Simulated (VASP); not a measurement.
# Cs2AgBiBr6: what each functional gives, and what it costs, part 3 of 6

Aim: compute the gap of Cs2AgBiBr6 from the cheapest level upwards and hold each value against experiment. The start is a computed cell from the Materials Project.

VASP 6.6.1, plane waves and PAW; the level of theory is named at each step.

So far, least gap on mesh and path (eV): step 2 (bands, level LDA, k 2×2×2) 1.14; step 3 (bands, level PBEsol, k 2×2×2) 1.21; step 4 (bands, level PBE, k 2×2×2) 1.31.

## (5) Bands with r2SCAN, k 2×2×2

This step: r2SCAN; plane waves and PAW (Cs_sv, Ag, Bi_d, Br) (VASP 6.6.1).

r2SCAN adds the kinetic-energy density, costs more than a GGA and is run with LASPH.

INCAR reads:

```
SYSTEM = Cs2AgBiBr6
PREC = Accurate
ENCUT = 400
EDIFF = 1E-06
NELM = 100
ISMEAR = 0
SIGMA = 0.02
LREAL = .FALSE.
ALGO = Normal
METAGGA = R2SCAN
LASPH = .TRUE.
NBANDS = 67
LORBIT = 11
LWAVE = .FALSE.
LCHARG = .FALSE.
NCORE = 8
```

POSCAR reads:

```
Cs2AgBiBr6
1.0
    0.0000000000      5.7441480000      5.7441480000
    5.7441480000      0.0000000000      5.7441480000
    5.7441480000      5.7441480000      0.0000000000
Cs Ag Bi Br
2 1 1 6
Direct
    0.7500000000      0.7500000000      0.7500000000
    0.2500000000      0.2500000000      0.2500000000
    0.5000000000      0.5000000000      0.5000000000
    0.0000000000      0.0000000000      0.0000000000
    0.7491940000      0.2508060000      0.2508060000
    0.2508060000      0.2508060000      0.7491940000
    0.2508060000      0.7491940000      0.7491940000
    0.2508060000      0.7491940000      0.2508060000
    0.7491940000      0.2508060000      0.7491940000
    0.7491940000      0.7491940000      0.2508060000
```

KPOINTS reads:

```
Automatic mesh
0
Gamma
2 2 2
0 0 0
```

KPOINTS_OPT reads:

```
Line mode
12
Line-mode
Reciprocal
  0.00000000   0.00000000   0.00000000 GAMMA
  0.50000000   0.00000000   0.50000000 X

  0.50000000   0.00000000   0.50000000 X
  0.50000000   0.25000000   0.75000000 W

  0.50000000   0.25000000   0.75000000 W
  0.37500000   0.37500000   0.75000000 K

  0.37500000   0.37500000   0.75000000 K
  0.00000000   0.00000000   0.00000000 GAMMA

  0.00000000   0.00000000   0.00000000 GAMMA
  0.50000000   0.50000000   0.50000000 L

  0.50000000   0.50000000   0.50000000 L
  0.62500000   0.25000000   0.62500000 U

  0.62500000   0.25000000   0.62500000 U
  0.50000000   0.25000000   0.75000000 W

  0.50000000   0.25000000   0.75000000 W
  0.50000000   0.50000000   0.50000000 L

  0.50000000   0.50000000   0.50000000 L
  0.37500000   0.37500000   0.75000000 K

  0.62500000   0.25000000   0.62500000 U
  0.50000000   0.00000000   0.50000000 X
```

The projector-augmented-wave data sets are Cs_sv, Ag, Bi_d and Br (PBE family, release 64).

Launch:

```console
mpirun -np 8 vasp_std
```

What it wrote:

```text
[banner, memory and clock lines left out]
running    8 mpi-ranks, on    1 nodes
[...]
[... a notice as in an earlier step ...]

 [... a notice as in an earlier step ...]

 LDA part: xc-table for (None), standard interpolation
 POSCAR, INCAR and KPOINTS ok, starting setup
[...]
entering main loop
       N       E                     dE             d eps       ncg     rms          rms(c)
DAV:   1     0.401783869668E+03    0.40178E+03   -0.31411E+04   410   0.927E+02
DAV:   2    -0.175839928833E+03   -0.57762E+03   -0.55087E+03   483   0.234E+02
DAV:   3    -0.241102953593E+03   -0.65263E+02   -0.64710E+02   489   0.914E+01
DAV:   4    -0.242834065547E+03   -0.17311E+01   -0.17274E+01   476   0.181E+01
[...]
DAV:  13    -0.222338980934E+03   -0.11726E-04   -0.19139E-05   476   0.205E-02    0.779E-03
DAV:  14    -0.222338982312E+03   -0.13779E-05   -0.22356E-06   396   0.616E-03    0.187E-03
DAV:  15    -0.222338982134E+03    0.17809E-06   -0.30107E-07   332   0.255E-03
   1 F= -.22233898E+03 E0= -.22233898E+03  d E =-.281575E-43
 Start KPOINTS_OPT (optional k-point list driver)
k-point batch [1-3\120]
       N       E                     dE             ncg
DAV:   1    -0.557264597732E+02   -0.58215E+03      426
DAV:   2    -0.180884324062E+04   -0.17531E+04      472
DAV:   3    -0.199899001094E+04   -0.19015E+03      468
DAV:   4    -0.200377687092E+04   -0.47869E+01      476
DAV:   5    -0.200392215858E+04   -0.14529E+00      604
DAV:   6    -0.200392349235E+04   -0.13338E-02      468
DAV:   7    -0.200392356620E+04   -0.73854E-04      636
DAV:   8    -0.200392356658E+04   -0.37786E-06      364
[...]
k-point batch [118-120\120]
       N       E                     dE             ncg
DAV:   1    -0.559517911359E+02   -0.41920E+04      426
DAV:   2    -0.181957367258E+04   -0.17636E+04      491
DAV:   3    -0.200729922995E+04   -0.18773E+03      476
DAV:   4    -0.201208621683E+04   -0.47870E+01      508
DAV:   5    -0.201221992779E+04   -0.13371E+00      596
DAV:   6    -0.201222160328E+04   -0.16755E-02      540
DAV:   7    -0.201222165034E+04   -0.47058E-04      596
DAV:   8    -0.201222165072E+04   -0.37828E-06      452
```

The job ended after 7.8 min (8 MPI ranks of Intel Xeon 6975P-C (Granite Rapids), shared host; peak memory 1.6 GiB; 62 min of CPU time).

From OUTCAR (step 5):

```text
  Total       -1.7767207     -1.7767207     -1.7767207      0.0000000     -0.0000000      0.0000000
  in kB       -7.5097051     -7.5097051     -7.5097051      0.0000000     -0.0000000      0.0000000
  external PRESSURE =      -7.5097051 kB  Pullay stress =       0.0000000 kB

 POSITION                                       TOTAL-FORCE (eV/Angst)
 -----------------------------------------------------------------------------------
      8.61622      8.61622      8.61622         0.000000     -0.000000     -0.000000
      2.87207      2.87207      2.87207         0.000000      0.000000     -0.000000
      5.74415      5.74415      5.74415         0.000000      0.000000     -0.000000
      0.00000      0.00000      0.00000         0.000000      0.000000     -0.000000
      2.88133      5.74415      5.74415        -0.059823      0.000000     -0.000000
      5.74415      5.74415      2.88133         0.000000      0.000000     -0.059823
      8.60696      5.74415      5.74415         0.059823      0.000000     -0.000000
      5.74415      2.88133      5.74415         0.000000     -0.059823     -0.000000
      5.74415      8.60696      5.74415         0.000000      0.059823     -0.000000
      5.74415      5.74415      8.60696         0.000000      0.000000      0.059823
 -----------------------------------------------------------------------------------
    total drift:                                0.000000      0.000000      0.000000

  FREE ENERGIE OF THE ION-ELECTRON SYSTEM (eV)
  ---------------------------------------------------
  free  energy   TOTEN  =      -222.3389821341 eV

  energy  without entropy=     -222.3389821341  energy(sigma->0) =     -222.33898213

[... 2 parts as in an earlier step ...]

[... 1 further part left out ...]
[key lines of the parts left out:]
E-fermi :   0.6823
```

The electronic bands at the labelled points (eV, zero at the valence-band top; v1 is the highest filled band, c1 the lowest empty one):

```csv
point,v4,v3,v2,v1,c1,c2,c3,c4
Γ,-1.09,-1.09,-0.60,-0.60,2.69,2.69,2.69,4.25
0.55 of the way,-1.37,-1.10,-0.80,-0.60,2.94,2.94,3.01,5.07
X,-1.39,-1.10,-0.60,0.00,3.10,3.10,3.41,4.79
0.55 of the way,-1.39,-1.18,-0.84,-0.06,2.99,3.16,3.36,5.23
W,-1.31,-1.31,-1.12,-0.09,2.93,3.27,3.27,5.59
0.55 of the way,-1.37,-1.26,-0.99,-0.14,2.75,3.31,3.42,5.51
K,-1.38,-1.24,-0.90,-0.18,2.66,3.33,3.52,5.46
0.45 of the way,-1.33,-1.21,-1.13,-0.81,2.34,3.00,3.70,5.16
Γ,-1.09,-1.09,-0.60,-0.60,2.69,2.69,2.69,4.25
0.45 of the way,-1.29,-1.16,-0.90,-0.90,2.25,3.19,3.19,4.72
L,-1.37,-1.28,-1.12,-1.12,1.70,3.85,3.85,5.60
0.45 of the way,-1.36,-1.35,-1.07,-0.67,2.00,3.65,3.78,5.80
U,-1.38,-1.24,-0.90,-0.18,2.66,3.33,3.52,5.46
0.55 of the way,-1.36,-1.26,-1.02,-0.13,2.78,3.31,3.38,5.53
W,-1.31,-1.31,-1.12,-0.09,2.93,3.27,3.27,5.59
0.55 of the way,-1.36,-1.33,-1.10,-0.57,2.09,3.61,3.74,5.86
L,-1.37,-1.28,-1.12,-1.12,1.70,3.85,3.85,5.60
0.55 of the way,-1.36,-1.35,-1.05,-0.56,2.12,3.58,3.75,5.87
K,-1.38,-1.24,-0.90,-0.18,2.66,3.33,3.52,5.46
jump to U,-1.38,-1.24,-0.90,-0.18,2.66,3.33,3.52,5.46
0.45 of the way,-1.39,-1.14,-0.71,-0.05,2.92,3.25,3.38,5.04
X,-1.39,-1.10,-0.60,0.00,3.10,3.10,3.41,4.79
```

Of the projections kept (Cs, Ag, Bi, Br), the largest for each band there; the rest of the weight can lie on other orbitals:

```csv
point,v4,v3,v2,v1,c1,c2,c3,c4
Γ,Br 1.00,Br 1.00,Ag 0.49,Ag 0.49,Bi 0.59,Bi 0.59,Bi 0.59,Br 0.54
X,Br 0.62,Br 1.00,Ag 0.49,Br 0.55,Bi 0.59,Bi 0.59,Bi 0.59,Ag 0.59
W,Br 0.94,Br 0.94,Br 0.47,Br 0.56,Bi 0.41,Bi 0.59,Bi 0.59,Br 0.43
K,Br 0.73,Br 0.95,Br 0.52,Br 0.56,Bi 0.47,Bi 0.59,Bi 0.54,Ag 0.45
Γ,Br 1.00,Br 1.00,Ag 0.49,Ag 0.49,Bi 0.59,Bi 0.59,Bi 0.59,Br 0.54
L,Br 1.00,Br 0.82,Br 0.64,Br 0.64,Bi 0.51,Bi 0.51,Bi 0.51,Br 0.51
```

The gap is 1.70 eV, indirect, from X to L. Against LDA that is +0.56 eV; this run took 4.9 times the core time.

## (6) Bands with TB-mBJ, k 2×2×2

This step: TB-mBJ; plane waves and PAW (Cs_sv, Ag, Bi_d, Br) (VASP 6.6.1).

TB-mBJ is a local potential fitted to gaps: it costs far less than a hybrid but gives no energy.

Changes to INCAR since step 5:

```diff
@@ -4,3 +4,3 @@
 EDIFF = 1E-06
-NELM = 100
+NELM = 150
 ISMEAR = 0
@@ -9,3 +9,3 @@
 ALGO = Normal
-METAGGA = R2SCAN
+METAGGA = MBJ
 LASPH = .TRUE.
```

POSCAR is that of step 5.

KPOINTS is that of step 5.

KPOINTS_OPT is that of step 5.

Launch:

```console
mpirun -np 8 vasp_std
```

What it wrote:

```text
[... set-up lines as in an earlier step ...]
 entering main loop
       N       E                     dE             d eps       ncg     rms          rms(c)
DAV:   1     0.362498135833E+04    0.36250E+04   -0.30890E+04   410   0.909E+02
DAV:   2     0.305413296039E+04   -0.57085E+03   -0.54664E+03   491   0.230E+02
DAV:   3     0.299197107818E+04   -0.62162E+02   -0.61629E+02   468   0.879E+01
DAV:   4     0.299033278489E+04   -0.16383E+01   -0.16349E+01   524   0.175E+01
[...]
DAV:   8     0.298877076718E+04    0.82366E-02   -0.10543E+00   433   0.416E+00    0.239E+01
DAV:   9     0.298973964503E+04    0.96888E+00   -0.73003E+00   460   0.144E+01    0.209E+01
DAV:  10     0.299270496983E+04    0.29653E+01   -0.16820E+00   484   0.439E+00    0.208E+01
[... 130 further cycles ...]
DAV: 141     0.299867681873E+04   -0.27140E+01   -0.69984E-01   424   0.414E+00    0.356E+01
DAV: 142     0.299775573353E+04   -0.92109E+00   -0.52413E-01   438   0.255E+00    0.388E+01
DAV: 143     0.299688053558E+04   -0.87520E+00   -0.30588E-01   446   0.228E+00    0.404E+01
DAV: 144     0.299619868818E+04   -0.68185E+00   -0.26508E-01   462   0.170E+00    0.440E+01
[...]
DAV: 148     0.299468556881E+04   -0.26433E+00   -0.19216E-02   486   0.492E-01    0.363E+01
DAV: 149     0.299499087891E+04    0.30531E+00   -0.88758E-03   443   0.395E-01    0.346E+01
DAV: 150     0.299575019064E+04    0.75931E+00   -0.27406E-01   411   0.220E+00
 -----------------------------------------------------------------------------
|                                                                             |
|           W    W    AA    RRRRR   N    N  II  N    N   GGGG   !!!           |
|           W    W   A  A   R    R  NN   N  II  NN   N  G    G  !!!           |
|           W    W  A    A  R    R  N N  N  II  N N  N  G       !!!           |
|           W WW W  AAAAAA  RRRRR   N  N N  II  N  N N  G  GGG   !            |
|           WW  WW  A    A  R   R   N   NN  II  N   NN  G    G                |
|           W    W  A    A  R    R  N    N  II  N    N   GGGG   !!!           |
|                                                                             |
|     The electronic self-consistency was not achieved in the given           |
|     number of steps (NELM). The forces and other quantities evaluated       |
|     might not be reliable so examine the results carefully. If you find     |
|     spurious results, we suggest increasing NELM, if you were close to      |
|     convergence or switching to a different ALGO or adjusting the           |
|     density mixing parameters otherwise.                                    |
|                                                                             |
 -----------------------------------------------------------------------------

   1 F= 0.29957502E+04 E0= 0.29957502E+04  d E =-.124501E-28
 Start KPOINTS_OPT (optional k-point list driver)
k-point batch [1-3\120]
       N       E                     dE             ncg
DAV:   1    -0.542132844503E+02   -0.58064E+03      426
DAV:   2    -0.178501341164E+04   -0.17308E+04      488
DAV:   3    -0.196567794818E+04   -0.18066E+03      468
DAV:   4    -0.197020613474E+04   -0.45282E+01      492
DAV:   5    -0.197040803777E+04   -0.20190E+00      644
DAV:   6    -0.197041017691E+04   -0.21391E-02      508
DAV:   7    -0.197041027384E+04   -0.96926E-04      668
DAV:   8    -0.197041027527E+04   -0.14330E-05      476
DAV:   9    -0.197041027532E+04   -0.44748E-07      324
[...]
k-point batch [118-120\120]
       N       E                     dE             ncg
DAV:   1    -0.522866071988E+02   -0.41883E+04      426
DAV:   2    -0.179287266911E+04   -0.17406E+04      499
DAV:   3    -0.197189338287E+04   -0.17902E+03      484
DAV:   4    -0.197651197489E+04   -0.46186E+01      524
DAV:   5    -0.197670024876E+04   -0.18827E+00      641
DAV:   6    -0.197670265668E+04   -0.24079E-02      556
DAV:   7    -0.197670273895E+04   -0.82272E-04      604
DAV:   8    -0.197670274145E+04   -0.24980E-05      500
DAV:   9    -0.197670274150E+04   -0.47728E-07      356
```

It took 5.5 min on 8 MPI ranks; peak memory 1.6 GiB.

Parts of OUTCAR (step 6):

```text
 k-point     1 :       0.0000    0.0000    0.0000
  band No.  band energies     occupation
    ...
     39      -0.8990      2.00000
     40      -0.8988      2.00000
     41      -0.8988      2.00000
     42      -0.4100      2.00000
     43      -0.4100      2.00000
     44       3.3857      0.00000
     45       3.3857      0.00000
     46       3.3870      0.00000
     47       4.9118      0.00000
     48       5.9466      0.00000
    ...

  Total       -9.1539041     -9.1539041     -9.1539041      0.0000000      0.0000000      0.0000000
  in kB      -38.6910112    -38.6910112    -38.6910112      0.0000000      0.0000000      0.0000000
  external PRESSURE =     -38.6910112 kB  Pullay stress =       0.0000000 kB

 POSITION                                       TOTAL-FORCE (eV/Angst)
 -----------------------------------------------------------------------------------
      8.61622      8.61622      8.61622        -0.000000     -0.000000     -0.000000
      2.87207      2.87207      2.87207        -0.000000     -0.000000      0.000000
      5.74415      5.74415      5.74415        -0.000000     -0.000000     -0.000000
      0.00000      0.00000      0.00000        -0.000000     -0.000000      0.000000
      2.88133      5.74415      5.74415        -1.816868     -0.000000      0.000000
      5.74415      5.74415      2.88133        -0.000000     -0.000000     -1.816868
      8.60696      5.74415      5.74415         1.816868     -0.000000      0.000000
      5.74415      2.88133      5.74415        -0.000000     -1.816868      0.000000
      5.74415      8.60696      5.74415        -0.000000      1.816868      0.000000
      5.74415      5.74415      8.60696        -0.000000     -0.000000      1.816868
 -----------------------------------------------------------------------------------
    total drift:                                0.000000      0.000000      0.000000

  FREE ENERGIE OF THE ION-ELECTRON SYSTEM (eV)
  ---------------------------------------------------
  free  energy   TOTEN  =      2995.7501906446 eV

  energy  without entropy=     2995.7501906446  energy(sigma->0) =     2995.75019064

[... 8 parts as in an earlier step ...]

[... 8 further parts left out ...]
[key lines of the parts left out:]
E-fermi :   0.3736
```

The electronic loop ended without reaching EDIFF, so its numbers are not used.

## Going back to the run that failed

The band run in step 6 didn't reach self-consistency in the 150 steps that NELM allowed. Late in its longest cycle it stood at:

```text
DAV: 148     0.299468556881E+04   -0.26433E+00   -0.19216E-02   486   0.492E-01    0.363E+01
DAV: 149     0.299499087891E+04    0.30531E+00   -0.88758E-03   443   0.395E-01    0.346E+01
DAV: 150     0.299575019064E+04    0.75931E+00   -0.27406E-01   411   0.220E+00
```

VASP says so:

```text
 -----------------------------------------------------------------------------
|                                                                             |
|           W    W    AA    RRRRR   N    N  II  N    N   GGGG   !!!           |
|           W    W   A  A   R    R  NN   N  II  NN   N  G    G  !!!           |
|           W    W  A    A  R    R  N N  N  II  N N  N  G       !!!           |
|           W WW W  AAAAAA  RRRRR   N  N N  II  N  N N  G  GGG   !            |
|           WW  WW  A    A  R   R   N   NN  II  N   NN  G    G                |
|           W    W  A    A  R    R  N    N  II  N    N   GGGG   !!!           |
|                                                                             |
|     The electronic self-consistency was not achieved in the given           |
|     number of steps (NELM). The forces and other quantities evaluated       |
|     might not be reliable so examine the results carefully. If you find     |
|     spurious results, we suggest increasing NELM, if you were close to      |
|     convergence or switching to a different ALGO or adjusting the           |
|     density mixing parameters otherwise.                                    |
|                                                                             |
 -----------------------------------------------------------------------------
```

The first run and the new tries:

| run | outcome | wall time |
| --- | --- | --- |
| first run | not converged after 150 cycles | 5.5 min |
| the same settings | stopped with an error | 51 s |
| gentler mixing of the density and more electronic steps | stopped with an error | 11 min |
| the data sets Cs_sv_GW + Ag_sv_GW + Bi_d_GW + Br_GW at 520 eV and more electronic steps | not converged after 300 cycles | 13 min |
| the data sets Cs_sv_GW + Ag_sv_GW + Bi_sv_GW + Br_sv_GW at 520 eV and more electronic steps | converged after 77 cycles | 58 min |

The first run was on 8 MPI ranks of Intel Xeon 6975P-C (Granite Rapids), shared host. The new runs used another build of VASP 6.6.1, on 8 MPI ranks of AMD EPYC (Zen 5) in a virtual machine, shared host. The input that worked differs from the first in these lines:

```diff
-ENCUT = 400
+ENCUT = 520
-NELM = 150
+NELM = 300
-NBANDS = 67
```

Started by `mpirun -np 8 vasp_std`, it ends with:

```text
DAV:  75     0.300062018196E+04    0.26509E-04   -0.29307E-07   528   0.403E-02    0.238E-03
DAV:  76     0.300062018618E+04    0.42202E-05   -0.28253E-07   528   0.321E-02    0.258E-03
DAV:  77     0.300062018569E+04   -0.48976E-06   -0.27934E-07   504   0.380E-02
   1 F= 0.30006202E+04 E0= 0.30006202E+04  d E =-.250769E-77
```

Among its results: gap 2.323 eV. The run that converged has the data sets Cs_sv_GW, Ag_sv_GW, Bi_sv_GW and Br_sv_GW in place of Cs_sv, Ag, Bi_d and Br. Gentler mixing on the first data sets didn't help. The new run's energies have another zero than those of runs on the first data sets.

(Part 3 of 6 ends here.)

[Lines on the potential files, build, host, timing and source positions are cut from VASP's logs without a mark.]

[Logs are printed without paths, hosts, clocks, repeated set-up lines and the standing remarks that a program may print on its own settings, such as how far it seeks lower states.]

[Hosts, paths, dates, database ids (printed as entryN), source tags and the programs' standing remarks are cut or masked in the printed files.]

[In band tables of VASP the shares of atoms and orbitals are scaled to a sum of 1 inside the atoms' spheres.]
